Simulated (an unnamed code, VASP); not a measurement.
# HfTe2: VASP beside the unnamed code, part 2 of 3

One calculation is typed for both programs; each brings its own data sets. How far apart do they land? The cell is taken from a series of runs on this material, whose earlier steps may have relaxed, scaled, displaced or heated it; both programs get it as it stands.

VASP 6.6.1 and the unnamed code.

So far: Set-up; the unnamed code: zone-centre phonons, LDA.

### 3. VASP: zone-centre phonons, LDA

Level of this step: LDA; plane waves and PAW (Hf_pv, Te) (VASP).

The same cell, functional (in two slightly different forms), mesh and smearing now go to VASP, with its own data sets.

Lines of VASP's logs that name or quote its potential files are left out.

File INCAR:

```
SYSTEM = HfTe2
PREC = Accurate
ENCUT = 500
EDIFF = 1E-08
NELM = 120
ISMEAR = 0
SIGMA = 0.02
LREAL = .FALSE.
ALGO = Normal
GGA = CA
NBANDS = 17
LASPH = .TRUE.
LORBIT = 11
LWAVE = .FALSE.
LCHARG = .FALSE.
ISIF = 2
LDIPOL = .TRUE.
IDIPOL = 3
DIPOL = 0.5 0.5 0.323
LVHAR = .TRUE.
IBRION = 8
GGA_COMPAT = .FALSE.
EFERMI = MIDGAP
NELMDL = -8
KPAR = 2
```

File POSCAR:

```
HfTe2
1.0
    3.8019208911      0.0000000000      0.0000000000
   -1.9009604455      3.3913368772      0.0000000000
    0.0000000000      0.0000000000     31.0000000000
Hf Te
1 2
Direct
    0.3354688531      0.6709377062      0.3225806452
    0.6655989067      0.3311978135      0.3811008256
    0.6655989067      0.3311978135      0.2640604648
```

File KPOINTS:

```
Automatic mesh
0
Gamma
12 12 1
0 0 0
```

PAW data sets: Hf_pv and Te (LDA family, release 64).

Launch:

```console
$ mpirun -np 2 vasp_std
```

What it wrote:

```text
[banner, memory and clock lines left out]
running    2 mpi-ranks, on    1 nodes
 distrk:  each k-point on    1 cores,    2 groups
 distr:  one band on    1 cores,    1 groups

 POSCAR found type information on POSCAR HfTe
 POSCAR found :  2 types and       3 ions
 LDA part: xc-table for (Slater(with rela. corr.)+CA(PZ))
 , standard interpolation
 POSCAR, INCAR and KPOINTS ok, starting setup
 FFT: planning ... GRIDC
 FFT: planning ... GRID_SOFT
 FFT: planning ... GRID
 WAVECAR not read
 entering main loop
       N       E                     dE             d eps       ncg     rms          rms(c)
DAV:   1     0.945632288146E+02    0.94563E+02   -0.85425E+03  1822   0.865E+02
DAV:   2    -0.112273300004E+02   -0.10579E+03   -0.10383E+03  1981   0.151E+02
DAV:   3    -0.208589822224E+02   -0.96317E+01   -0.95843E+01  2175   0.448E+01
DAV:   4    -0.211162936291E+02   -0.25731E+00   -0.25705E+00  2375   0.803E+00
DAV:   5    -0.211194213927E+02   -0.31278E-02   -0.31270E-02  2320   0.937E-01
DAV:   6    -0.211195129683E+02   -0.91576E-04   -0.91571E-04  2367   0.114E-01
DAV:   7    -0.211195145383E+02   -0.15700E-05   -0.15699E-05  2308   0.164E-02
DAV:   8    -0.211195145819E+02   -0.43582E-07   -0.43478E-07  2337   0.214E-03    0.424E+01
DAV:   9    -0.202283594534E+02    0.89116E+00   -0.32030E+00  1613   0.744E+00    0.305E+01
DAV:  10    -0.202117526140E+02    0.16607E-01   -0.17925E+00  1817   0.643E+00    0.118E+01
DAV:  11    -0.201046833335E+02    0.10707E+00   -0.45489E-01  1769   0.297E+00    0.816E-01
DAV:  12    -0.201038091391E+02    0.87419E-03   -0.36094E-02  1923   0.899E-01    0.103E+00
DAV:  13    -0.201038246098E+02   -0.15471E-04   -0.59362E-03  1710   0.381E-01    0.357E-01
DAV:  14    -0.201038050457E+02    0.19564E-04   -0.96565E-04  1677   0.158E-01    0.280E-01
[...]
DAV:  27    -0.201045870212E+02   -0.42420E-06   -0.22897E-09  1617   0.255E-04    0.357E-04
DAV:  28    -0.201045880326E+02   -0.10113E-05   -0.11759E-08  1304   0.244E-04    0.341E-04
DAV:  29    -0.201045883368E+02   -0.30424E-06   -0.25641E-09  1505   0.179E-04    0.448E-04
DAV:  30    -0.201045885221E+02   -0.18530E-06   -0.62879E-10  1464   0.980E-05    0.386E-04
DAV:  31    -0.201045885883E+02   -0.66160E-07    0.24884E-10  1408   0.613E-05    0.139E-04
DAV:  32    -0.201045886097E+02   -0.21404E-07    0.59224E-10  1194   0.430E-05    0.236E-05
DAV:  33    -0.201045886233E+02   -0.13615E-07    0.62771E-10  1296   0.307E-05    0.396E-05
DAV:  34    -0.201045886256E+02   -0.23090E-08    0.70570E-10   820   0.119E-05
   1 F= -.20104589E+02 E0= -.20104588E+02  d E =-.319973E-06
 Linear response reoptimize wavefunctions to high precision
DAV:   1    -0.201045886268E+02   -0.11516E-08    0.71647E-10  1200   0.850E-06
DAV:   2    -0.201045886268E+02   -0.34561E-10    0.72156E-10   806   0.276E-06
 Linear response DOF=           6
 Linear response progress:
  Degree of freedom:   1/  6
       N       E                     dE             d eps       ncg     rms          rms(c)
RMM:   1    -0.211054398121E+00   -0.21105E+00    0.47955E+00  2718   0.128E+01
RMM:   2    -0.219982342417E+00   -0.89279E-02   -0.38841E-02  3829   0.121E+00    0.607E-01
RMM:   3    -0.219753164892E+00    0.22918E-03   -0.23075E-03  5292   0.219E-01    0.284E-01
RMM:   4    -0.219489386102E+00    0.26378E-03   -0.23127E-04  5422   0.656E-02    0.176E-01
RMM:   5    -0.219281500026E+00    0.20789E-03   -0.44792E-05  5443   0.321E-02    0.233E-02
RMM:   6    -0.219258577278E+00    0.22923E-04   -0.12181E-05  5722   0.997E-03    0.653E-03
RMM:   7    -0.219257150177E+00    0.14271E-05   -0.10579E-06  5693   0.315E-03    0.394E-03
RMM:   8    -0.219256102296E+00    0.10479E-05    0.14914E-06  5845   0.118E-03    0.164E-03
RMM:   9    -0.219255233183E+00    0.86911E-06    0.14664E-06  5906   0.524E-04    0.116E-04
[...]
RMM:  13    -0.219254976041E+00    0.17522E-07    0.20920E-07  6014   0.408E-05    0.295E-05
RMM:  14    -0.219254945734E+00    0.30307E-07    0.10275E-07  5961   0.265E-05    0.109E-05
RMM:  15    -0.219254936037E+00    0.96969E-08    0.64053E-08  5809   0.173E-05    0.223E-06
 first order change of Fermi-energy   0.23546E-03
 force on displaced ion       1 direction 1 :  -5.724   0.001   0.000
 Linear response progress:
  Degree of freedom:   2/  6
       N       E                     dE             d eps       ncg     rms          rms(c)
RMM:   1    -0.212244894244E+00   -0.21224E+00    0.47705E+00  1580   0.128E+01
RMM:   2    -0.220774640329E+00   -0.85297E-02   -0.39164E-02  2239   0.122E+00    0.576E-01
RMM:   3    -0.220547709901E+00    0.22693E-03   -0.22632E-03  3072   0.221E-01    0.273E-01
RMM:   4    -0.220293270384E+00    0.25444E-03   -0.19530E-04  3127   0.640E-02    0.170E-01
RMM:   5    -0.220087616801E+00    0.20565E-03   -0.35154E-05  3159   0.317E-02    0.247E-02
RMM:   6    -0.220064281632E+00    0.23335E-04   -0.43858E-06  3337   0.998E-03    0.721E-03
RMM:   7    -0.220063227852E+00    0.10538E-05   -0.11538E-06  3332   0.328E-03    0.516E-03
RMM:   8    -0.220062340431E+00    0.88742E-06   -0.43356E-07  3374   0.132E-03    0.270E-03
RMM:   9    -0.220060734346E+00    0.16061E-05    0.18063E-07  3409   0.699E-04    0.254E-04
RMM:  10    -0.220060347025E+00    0.38732E-06    0.35840E-08  3418   0.311E-04    0.416E-04
[...]
RMM:   9    -0.253321804877E+00   -0.16664E-03   -0.28300E-05  2694   0.142E-02    0.538E-02
RMM:  10    -0.253325188016E+00   -0.33831E-05   -0.14003E-06  3241   0.372E-03    0.362E-02
RMM:  11    -0.253328178321E+00   -0.29903E-05    0.15122E-06  3074   0.164E-03    0.302E-02
RMM:  12    -0.253355945322E+00   -0.27767E-04   -0.95086E-07  2805   0.327E-03    0.404E-03
RMM:  13    -0.253366349007E+00   -0.10404E-04    0.11959E-06  3001   0.215E-03    0.165E-02
RMM:  14    -0.253370443333E+00   -0.40943E-05    0.12586E-06  3215   0.828E-04    0.103E-02
[...]
RMM:  18    -0.253377688474E+00    0.52745E-06   -0.12745E-07  3158   0.290E-04    0.477E-04
RMM:  19    -0.253375937279E+00    0.17512E-05   -0.11465E-07  3037   0.250E-04    0.314E-04
RMM:  20    -0.253374901307E+00    0.10360E-05    0.17561E-08  3151   0.125E-04    0.371E-05
RMM:  21    -0.253374416750E+00    0.48456E-06    0.14401E-08  3100   0.761E-05    0.456E-05
RMM:  22    -0.253374147770E+00    0.26898E-06    0.75896E-08  3144   0.403E-05    0.728E-05
RMM:  23    -0.253374073892E+00    0.73878E-07    0.19232E-09  3139   0.157E-05    0.256E-05
RMM:  24    -0.253374030090E+00    0.43802E-07   -0.75931E-09  2959   0.110E-05    0.972E-06
RMM:  25    -0.253374021720E+00    0.83701E-08    0.18839E-09  2961   0.693E-06    0.185E-06
 first order change of Fermi-energy  -0.36158E-01
 force on displaced ion       1 direction 3 :  -0.000  -0.003 -13.931
 Linear response progress:
  Degree of freedom:   4/  6
       N       E                     dE             d eps       ncg     rms          rms(c)
RMM:   1    -0.431673290950E-01   -0.43167E-01    0.41048E-02  6156   0.102E+00
RMM:   2    -0.440703211247E-01   -0.90299E-03   -0.20376E-03  4641   0.236E-01    0.266E-01
RMM:   3    -0.441598126362E-01   -0.89492E-04   -0.25929E-04  4337   0.849E-02    0.162E-01
RMM:   4    -0.443763134974E-01   -0.21650E-03   -0.10557E-04  4233   0.523E-02    0.790E-03
RMM:   5    -0.443613525323E-01    0.14961E-04   -0.54210E-06  4643   0.135E-02    0.487E-03
RMM:   6    -0.443501858516E-01    0.11167E-04   -0.62995E-07  4540   0.487E-03    0.277E-03
RMM:   7    -0.443479634243E-01    0.22224E-05   -0.18278E-08  4827   0.141E-03    0.139E-03
RMM:   8    -0.443477298286E-01    0.23360E-06    0.94143E-09  4966   0.431E-04    0.478E-04
RMM:   9    -0.443479031860E-01   -0.17336E-06   -0.42263E-09  4851   0.141E-04    0.182E-04
RMM:  10    -0.443480180219E-01   -0.11484E-06   -0.33735E-09  4778   0.618E-05    0.397E-05
RMM:  11    -0.443480111479E-01    0.68740E-08    0.23331E-09  5024   0.171E-05    0.214E-05
 first order change of Fermi-energy   0.18516E-04
 force on displaced ion       2 direction 1 :  -2.037   0.022  -0.003
 Linear response progress:
  Degree of freedom:   5/  6
       N       E                     dE             d eps       ncg     rms          rms(c)
RMM:   1    -0.438681802006E-01   -0.43868E-01    0.43251E-02  3570   0.102E+00
RMM:   2    -0.446496987215E-01   -0.78152E-03   -0.21511E-03  2679   0.242E-01    0.267E-01
RMM:   3    -0.447323672869E-01   -0.82669E-04   -0.26634E-04  2513   0.883E-02    0.165E-01
RMM:   4    -0.449378944891E-01   -0.20553E-03   -0.10235E-04  2442   0.530E-02    0.838E-03
RMM:   5    -0.449233358339E-01    0.14559E-04   -0.52637E-06  2666   0.134E-02    0.516E-03
RMM:   6    -0.449117983590E-01    0.11537E-04   -0.79736E-07  2622   0.485E-03    0.307E-03
RMM:   7    -0.449089645460E-01    0.28338E-05   -0.78501E-08  2843   0.145E-03    0.153E-03
RMM:   8    -0.449088146127E-01    0.14993E-06   -0.18573E-08  2828   0.466E-04    0.603E-04
RMM:   9    -0.449089428637E-01   -0.12825E-06   -0.24094E-09  2676   0.158E-04    0.160E-04
RMM:  10    -0.449090923671E-01   -0.14950E-06    0.15583E-10  2781   0.779E-05    0.336E-05
RMM:  11    -0.449090772000E-01    0.15167E-07   -0.55474E-11  2852   0.223E-05    0.192E-05
RMM:  12    -0.449090398526E-01    0.37347E-07   -0.31750E-10  2551   0.145E-05    0.193E-05
RMM:  13    -0.449090450458E-01   -0.51932E-08   -0.66193E-10  2610   0.588E-06    0.897E-06
 first order change of Fermi-energy  -0.34397E+00
 force on displaced ion       2 direction 2 :  -0.000  -2.521   0.147
 Linear response progress:
  Degree of freedom:   6/  6
       N       E                     dE             d eps       ncg     rms          rms(c)
RMM:   1    -0.102917831156E+00   -0.10292E+00    0.28751E-03  3739   0.155E+00
RMM:   2    -0.776415367470E-01    0.25276E-01   -0.12746E-02  2874   0.515E-01    0.511E-01
RMM:   3    -0.748793669378E-01    0.27622E-02   -0.11297E-02  2740   0.335E-01    0.257E-01
RMM:   4    -0.737066461866E-01    0.11727E-02   -0.13512E-03  2190   0.133E-01    0.169E-01
RMM:   5    -0.737763171569E-01   -0.69671E-04   -0.10544E-04  2504   0.452E-02    0.375E-02
RMM:   6    -0.738527353163E-01   -0.76418E-04   -0.14900E-05  2745   0.156E-02    0.146E-02
RMM:   7    -0.739110163777E-01   -0.58281E-04   -0.31815E-06  2657   0.715E-03    0.510E-03
RMM:   8    -0.739369853458E-01   -0.25969E-04   -0.83943E-07  2579   0.299E-03    0.229E-03
RMM:   9    -0.739646397206E-01   -0.27654E-04   -0.84000E-07  2626   0.261E-03    0.151E-03
RMM:  10    -0.739960593939E-01   -0.31420E-04   -0.75170E-07  2499   0.211E-03    0.624E-04
RMM:  11    -0.740082148297E-01   -0.12155E-04   -0.47365E-07  2806   0.141E-03    0.465E-04
RMM:  12    -0.740223428757E-01   -0.14128E-04   -0.34638E-07  2581   0.115E-03    0.201E-04
RMM:  13    -0.740222361027E-01    0.10677E-06   -0.12451E-07  2805   0.672E-04    0.157E-04
RMM:  14    -0.740228731674E-01   -0.63706E-06   -0.65656E-08  2783   0.424E-04    0.112E-04
[...]
RMM:  18    -0.740200977130E-01    0.17163E-06   -0.64795E-09  2642   0.278E-05    0.103E-05
RMM:  19    -0.740199515400E-01    0.14617E-06   -0.11651E-08  2643   0.198E-05    0.308E-06
RMM:  20    -0.740199343101E-01    0.17230E-07   -0.56040E-09  2527   0.132E-05    0.482E-06
RMM:  21    -0.740199616283E-01   -0.27318E-07   -0.58663E-09  2342   0.473E-06    0.148E-06
RMM:  22    -0.740199936081E-01   -0.31980E-07   -0.20473E-09  2336   0.440E-06    0.730E-07
RMM:  23    -0.740200440920E-01   -0.50484E-07   -0.41544E-09  2191   0.278E-06    0.902E-07
RMM:  24    -0.740200707000E-01   -0.26608E-07   -0.14746E-09  1782   0.178E-06    0.471E-07
RMM:  25    -0.740200784637E-01   -0.77637E-08   -0.15816E-09  1871   0.172E-06    0.450E-07
 first order change of Fermi-energy   0.94222E+00
 force on displaced ion       2 direction 3 :   0.000   0.192  -8.459
 Linear response finished
```

### Going back: the dipole correction in a response run

The input of VASP's phonon run in step 3 combines linear response (IBRION = 8) with the dipole correction (LDIPOL). VASP doesn't warn of that, but in this version the combination can spoil the modes that move atoms along the normal. The modes show it: a free slab can be moved in any direction at no cost, so three of them must be zero, yet only two lie within 10 cm⁻¹ of zero.

The rerun leaves the dipole correction out. Changes to INCAR:

```diff
-LDIPOL = .TRUE.
-IDIPOL = 3
-DIPOL = 0.5 0.5 0.323
-LVHAR = .TRUE.
-KPAR = 2
+KPAR = 8
```

KPAR shares the k points among the ranks. The runs side by side:

| run | LDIPOL |
| --- | --- |
| first run | on |
| rerun | off |
| finite displacements | on |

The modes in cm⁻¹, with imaginary ones negative and each column sorted, so that a row need not be the same vibration throughout:

| no. | first run | rerun | finite displacements |
| --- | --- | --- | --- |
| 1 | -14.5 | -0.1 | -0.7 |
| 2 | -0.1 | 0.0 | -0.1 |
| 3 | 0.0 | 0.0 | 0.0 |
| 4 | 50.7 | 50.7 | 50.7 |
| 5 | 58.2 | 58.2 | 58.2 |
| 6 | 121.8 | 121.8 | 121.9 |
| 7 | 133.4 | 133.4 | 132.4 |
| 8 | 159.9 | 159.9 | 159.9 |
| 9 | 178.8 | 176.6 | 176.9 |

Finite displacements (IBRION = 6) are an independent check, and do work with the dipole correction. Row by row, the rerun and that check differ by at most 1.0 cm⁻¹. The first run was on 2 MPI ranks of Intel Xeon Platinum 8259CL at 2.50GHz (Skylake/Cascade Lake), shared host. The new runs used another build of VASP 6.6.1, on 8 MPI ranks of AMD EPYC (Zen 3) in a virtual machine, shared host.

Row by row, the first run and the rerun differ most at no. 1 (-14.5 against -0.1 cm⁻¹). The new values replace the first ones. The other numbers above are still those of the first settings.

(Part 2 of 3 ends here.)

[Lines on the potential files, build, host, timing and source positions are cut from VASP's logs without a mark.]

[Logs are printed without paths, hosts, clocks, repeated set-up lines and the standing remarks that a program may print on its own settings, such as how far it seeks lower states.]

[Hosts, paths, dates, database ids (printed as entryN), source tags and the programs' standing remarks are cut or masked in the printed files.]

[VASP runs that did not converge can be left out without a line of their own.]
